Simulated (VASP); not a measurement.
# BaTe (Pm-3m) in VASP: settings compared, part 2 of 2

VASP 6.6.1. Earlier steps stand in the parts before.

**3. G0W0 quasiparticle levels, PBE**

Contents of POSCAR:

```
BaTe
1.0
    4.2624660000      0.0000000000      0.0000000000
    0.0000000000      4.2624660000      0.0000000000
    0.0000000000      0.0000000000      4.2624660000
Ba Te
1 1
Direct
    0.0000000000      0.0000000000      0.0000000000
    0.5000000000      0.5000000000      0.5000000000
```

Contents of INCAR.step1:

```
ALGO = Fast
EDIFF = 1E-8
ENCUT = 450
GGA = PE
ISMEAR = 0
LASPH = T
LCHARG = F
LREAL = F
LWAVE = T
NELM = 80
PREC = Accurate
SIGMA = 0.01
```

Contents of INCAR.step2:

```
ALGO = Exact
EDIFF = 1E-8
ENCUT = 450
GGA = PE
ISMEAR = 0
ISTART = 1
LASPH = T
LCHARG = F
LOPTICS = T
LREAL = F
LWAVE = T
NBANDS = 331
NELM = 1
PREC = Accurate
SIGMA = 0.01
```

Contents of INCAR.step3:

```
ALGO = EVGW0
EDIFF = 1E-8
ENCUT = 450
ENCUTGW = 150
GGA = PE
ISMEAR = 0
ISTART = 1
LASPH = T
LCHARG = F
LREAL = F
LWAVE = F
NBANDS = 331
NBANDSGW = 16
NELMGW = 1
NOMEGA = 50
PREC = Accurate
PRECFOCK = Fast
SIGMA = 0.01
```

Contents of KPOINTS:

```
k-points
0
Gamma
  4 4 4
```

Potentials or basis: VASP PAW PBE potentials, release 64 (Ba_sv_GW, Te_GW).

The run is started by

```sh
$ cat potpaw_PBE.64/Ba_sv_GW/POTCAR potpaw_PBE.64/Te_GW/POTCAR > POTCAR
$ cp INCAR.step1 INCAR
$ mpirun -np 1 vasp_std > vasp.out
$ cp INCAR.step2 INCAR
$ mpirun -np 1 vasp_std > vasp.out
$ cp INCAR.step3 INCAR
$ mpirun -np 1 vasp_std > vasp.out
```

OUTCAR:

```text
EDIFF = 1E-8
   ENCUT = 450
   ENCUTGW = 150
   GGA = PE
   ISMEAR = 0
   ISTART = 1
   LASPH = T
   LREAL = F
   NELMGW = 1
   PREC = Accurate
   PRECFOCK = Fast

 ion  position               nearest neighbor table
   1  0.000  0.000  0.000-
   2  0.500  0.500  0.500-

  LATTYP: Found a simple cubic cell.
 ALAT       =     4.2624660000

  Lattice vectors:
[... 156 lines left out ...]
   ENCUTGW             = 150.0    cutoff for response function in eV
   ENCUTGWSOFT         = 120.0    soft cutoff for Coulomb kernel in GW response function in eV
   ENCUTLF             =  -1.0    cutoff for local field effects
   NELMGW              =     1    number of iterations in solving QP/BSE equation
   NELMHF              =     1    number of iterations in the inner HF iteration
   NKREDLFX            =     1    NKREDLFY  =   1   NKREDLFZ  =   1
 non-spin polarized calculation
 Gauss-broadening in eV      SIGMA  =   0.01
  energy-cutoff  :      450.00
  volume of cell :       77.44
 maximum number of plane-waves:      1743
 NGX is ok and might be reduce to    30
  NGX = 16; NGY = 16; NGZ = 16
   NGX = 15   NGY = 15   NGZ = 15
 maximum number of plane-waves:       341

 QP shifts <psi_nk| G(iteration)W_0 |psi_nk>: iteration 1
 for sc-GW calculations column KS-energies equals QP-energies in previous step
 and V_xc(KS)=  KS-energies - (<T + V_ion + V_H > + <T+V_H+V_ion>^1  + <V_x>^1)

 k-point   1 :       0.0000    0.0000    0.0000
  band No.  KS-energies  QP-energies   sigma(KS)   V_xc(KS)     V^pw_x(r,r')   Z            occupation Imag(sigma)

      1     -22.9082     -23.4727     -16.1310     -15.1577     -24.3653       0.5799       2.0000       1.1096
      2      -7.9447      -9.1735     -15.6447     -13.8941     -18.9553       0.7019       2.0000       0.3122
      3      -7.9447      -9.1735     -15.6447     -13.8941     -18.9553       0.7019       2.0000       0.3122
      4      -7.9447      -9.1735     -15.6447     -13.8941     -18.9553       0.7019       2.0000       0.3122
      5      -5.1707      -5.8882     -11.9888     -10.9215     -17.0799       0.6722       2.0000       1.0707
      6       4.7816       4.0112     -11.4648     -10.4402     -12.5154       0.7519       2.0000       0.1189
[... 175 lines left out ...]
      2      -8.2118      -9.4243     -15.3597     -13.6192     -18.7319       0.6966       2.0000       0.3136
      3      -8.2118      -9.4243     -15.3597     -13.6192     -18.7319       0.6966       2.0000       0.3136
      4      -8.2118      -9.4243     -15.3597     -13.6192     -18.7319       0.6966       2.0000       0.3136
      5      -4.2482      -4.9352     -12.4520     -11.4626     -17.1042       0.6943       2.0000       0.9227
      6       2.3023       1.4543     -10.5064      -9.3398     -12.3569       0.7268       2.0000       0.2106
[... 8 lines left out ...]
     15      11.5350      12.1422     -10.3590     -11.1858      -4.9835       0.7344       0.0000      -0.4354
     16      11.5350      12.1422     -10.3590     -11.1858      -4.9835       0.7344       0.0000      -0.4354
```

OUTCAR.step1:

```text
EDIFF = 1E-8
   ENCUT = 450
   GGA = PE
   ISMEAR = 0
   LASPH = T
[... 356 lines left out ...]
 -----------------------------------------------------------------------------------
      0.00000      0.00000      0.00000         0.000000      0.000000      0.000000
      2.13123      2.13123      2.13123         0.000000      0.000000      0.000000
 -----------------------------------------------------------------------------------
    total drift:                               -0.000000     -0.000000     -0.000000

  FREE ENERGIE OF THE ION-ELECTRON SYSTEM (eV)
  ---------------------------------------------------
  free  energy   TOTEN  =        -9.6574017372 eV

  energy  without entropy=       -9.6574017372  energy(sigma->0) =       -9.65740174
```

OUTCAR.step2:

```text
EDIFF = 1E-8
   ENCUT = 450
   GGA = PE
   ISMEAR = 0
[... 770 lines left out ...]
  --------------------------------------------------------------------------------------------------------------
     0.00000    11.37337    11.37337    11.37337     0.00000     0.00000     0.00000
     2.00855     7.30429     7.30429     7.30429     0.00000     0.00000     0.00000
     4.01710     2.31221     2.31221     2.31221     0.00000     0.00000     0.00000
     6.02566    -2.36087    -2.36087    -2.36087    -0.00000    -0.00000    -0.00000
     8.03421    -1.60525    -1.60525    -1.60525    -0.00000    -0.00000    -0.00000
    10.04276    -0.08223    -0.08223    -0.08223    -0.00000    -0.00000    -0.00000
[... 92 lines left out ...]
   196.83814     0.99151     0.99151     0.99151     0.00000     0.00000    -0.00000
   198.84669     0.99169     0.99169     0.99169     0.00000     0.00000    -0.00000
```

Run time: 5.1 min. Hardware: 1 thread of Intel Xeon 6975P-C (Granite Rapids), shared host; peak memory 0.99 GiB.

Results:

* Band gap on the k mesh, mean-field level: 0.86 eV, indirect (least direct gap 1.06 eV)
* Quasiparticle gap: 1.74 eV
* Least direct quasiparticle gap: 1.93 eV

Mean-field levels at points of the mesh, in eV from the valence-band top:
| k point | band 4 | band 5 | band 6 | band 7 | band 8 | band 9 | band 10 | band 11 | band 12 |
| --- | --- | --- | --- | --- | --- | --- | --- | --- | --- |
| (0.00, 0.00, 0.00) | -13.07 | -10.30 | -0.35 | -0.35 | -0.35 | 0.86 | 0.86 | 2.43 | 4.61 |
| (0.50, 0.00, 0.00) | -13.02 | -9.56 | -3.31 | -0.80 | -0.80 | 1.66 | 4.36 | 4.94 | 4.99 |
| (0.50, 0.50, 0.00) | -12.99 | -9.75 | -1.99 | -1.99 | 0.00 | 1.06 | 2.58 | 2.98 | 2.98 |
| (0.50, 0.50, 0.50) | -13.34 | -9.38 | -2.83 | -2.83 | -2.83 | 4.73 | 4.73 | 4.73 | 6.33 |

Caveat: screening cutoff and mesh are small and nothing is extrapolated, so the quasiparticle values aren't converged; spin-orbit coupling is left out, which moves the levels of the heavy elements.

**4. Band structure, PBE0**

POSCAR is that of step 3.

Contents of INCAR.step1:

```
SYSTEM = BaTe
PREC = Accurate ; ENCUT = 520
EDIFF = 1E-5 ; ISMEAR = 0
SIGMA = 0.02 ; LREAL = .False.
LASPH = .True. ; NELM = 100
ALGO = Normal ; ISIF = 2
LWAVE = .True. ; LCHARG = .False.
GGA = PE
```

Contents of INCAR.step2:

```
SYSTEM = BaTe
PREC = Accurate ; ENCUT = 520
EDIFF = 1E-6 ; ISMEAR = 0
SIGMA = 0.02 ; LREAL = .False.
LASPH = .True. ; NELM = 100
ALGO = Normal ; ISIF = 2
LWAVE = .False. ; LCHARG = .False.
GGA = PE ; LHFCALC = .True.
AEXX = 0.25 ; PRECFOCK = Fast
ISTART = 1 ; HFRCUT = -1
```

Contents of KPOINTS:

```
Automatic mesh
0
Gamma
  4 4 4
  0 0 0
```

Contents of KPOINTS_OPT:

```
path GXMGRX,MR
10
line-mode
reciprocal
 0.0000000000  0.0000000000  0.0000000000  G
 0.0000000000  0.5000000000  0.0000000000  X

 0.0000000000  0.5000000000  0.0000000000  X
 0.5000000000  0.5000000000  0.0000000000  M

 0.5000000000  0.5000000000  0.0000000000  M
 0.0000000000  0.0000000000  0.0000000000  G

 0.0000000000  0.0000000000  0.0000000000  G
 0.5000000000  0.5000000000  0.5000000000  R

 0.5000000000  0.5000000000  0.5000000000  R
 0.0000000000  0.5000000000  0.0000000000  X

 0.5000000000  0.5000000000  0.0000000000  M
 0.5000000000  0.5000000000  0.5000000000  R
```

Potentials or basis: VASP PAW PBE potentials, release 64 (Ba_sv, Te).

The run is started by

```sh
$ cat potpaw_PBE.64/Ba_sv/POTCAR potpaw_PBE.64/Te/POTCAR > POTCAR
$ cp INCAR.step1 INCAR
$ mpirun -np 1 vasp_std > vasp.out
$ cp INCAR.step2 INCAR
$ mpirun -np 1 vasp_std > vasp.out
```

It took 11 min on 1 thread of Intel Xeon Platinum 8488C (Sapphire Rapids), shared host; peak memory 0.22 GiB.

Results (log left out):

```yaml
Free_energy: -9.9727 eV
Pressure: -0.5 GPa
Band_gap_on_the_k_mesh: 2.14 eV, indirect (least direct gap 2.32 eV)
Band_gap_along_the_path: 2.14 eV, indirect (least direct gap 2.32 eV)
```

Levels at the corners of the path, in eV from the valence-band top:
```csv
point,band 5,band 6,band 7,band 8,band 9,band 10,band 11,band 12
Γ,-11.38,-0.45,-0.45,-0.45,2.14,2.14,3.71,6.15
X,-10.51,-3.76,-0.96,-0.96,3.08,6.25,6.37,6.62
X,-10.51,-3.76,-0.96,-0.96,3.08,6.26,6.38,6.63
M,-10.76,-2.30,-2.30,0.00,2.32,3.92,4.37,4.37
M,-10.76,-2.30,-2.30,0.00,2.32,3.92,4.37,4.37
Γ,-11.38,-0.45,-0.45,-0.45,2.14,2.14,3.71,6.15
Γ,-11.38,-0.45,-0.45,-0.45,2.14,2.14,3.71,6.15
R,-10.32,-3.22,-3.22,-3.22,6.16,6.16,6.16,8.06
R,-10.32,-3.22,-3.22,-3.22,6.16,6.17,6.17,8.08
X,-10.51,-3.76,-0.96,-0.96,3.08,6.25,6.37,6.61
M,-10.76,-2.30,-2.30,0.00,2.32,3.92,4.37,4.37
R,-10.32,-3.22,-3.22,-3.22,6.16,6.16,6.17,8.07
```

Caveat: the PAW data sets were made with another functional, which shifts forces and pressure a little; spin-orbit coupling is left out, which moves the levels of the heavy elements.

Follow-up:

The output of one of the VASP runs behind these results (BaTe, GW on PBE, 4×4×4 mesh) holds a warning:

```
Automatic setting of frequency mesh for GW failed. Frequency mesh
properly not suitable for determining QP energies. Consider
increasing number of kpoints.
```

The frequency grid, with NOMEGA = 50 and OMEGAMAX left to VASP, is too coarse for a Kohn–Sham gap of 0.86 eV. The warning speaks of k-points, but it appears when OMEGAMAX/NOMEGA is more than about half the Kohn–Sham gap, and a denser frequency grid ends it on the same k mesh.

The run was repeated with these lines in the INCAR, and nothing else changed:

```
NOMEGA = 96
OMEGAMAX = 30
```

The warning no longer appears. A third run, with NOMEGA = 192, tests whether that is enough.

|  | first run | second run | third run |
| --- | --- | --- | --- |
| quasiparticle gap (eV) | 1.74 | 1.69 | 1.66 |
| least direct quasiparticle gap (eV) | 1.93 | 1.89 | 1.86 |

The gap is not yet settled: the two finer grids differ by 0.03 eV. VASP's default broadening (CSHIFT) shrinks with the grid's spacing, so finer grids also sharpen the poles, and the three values, 1.66 to 1.74 eV, show the uncertainty from this source. The k mesh, the bands and the response cutoff are unchanged, so this says nothing about their convergence.

All runs used VASP 6.6.1, the later ones in a build with local bug fixes that don't change this comparison. The second took 9.0 min on one core of an Intel Xeon 6975P-C, on a shared host.
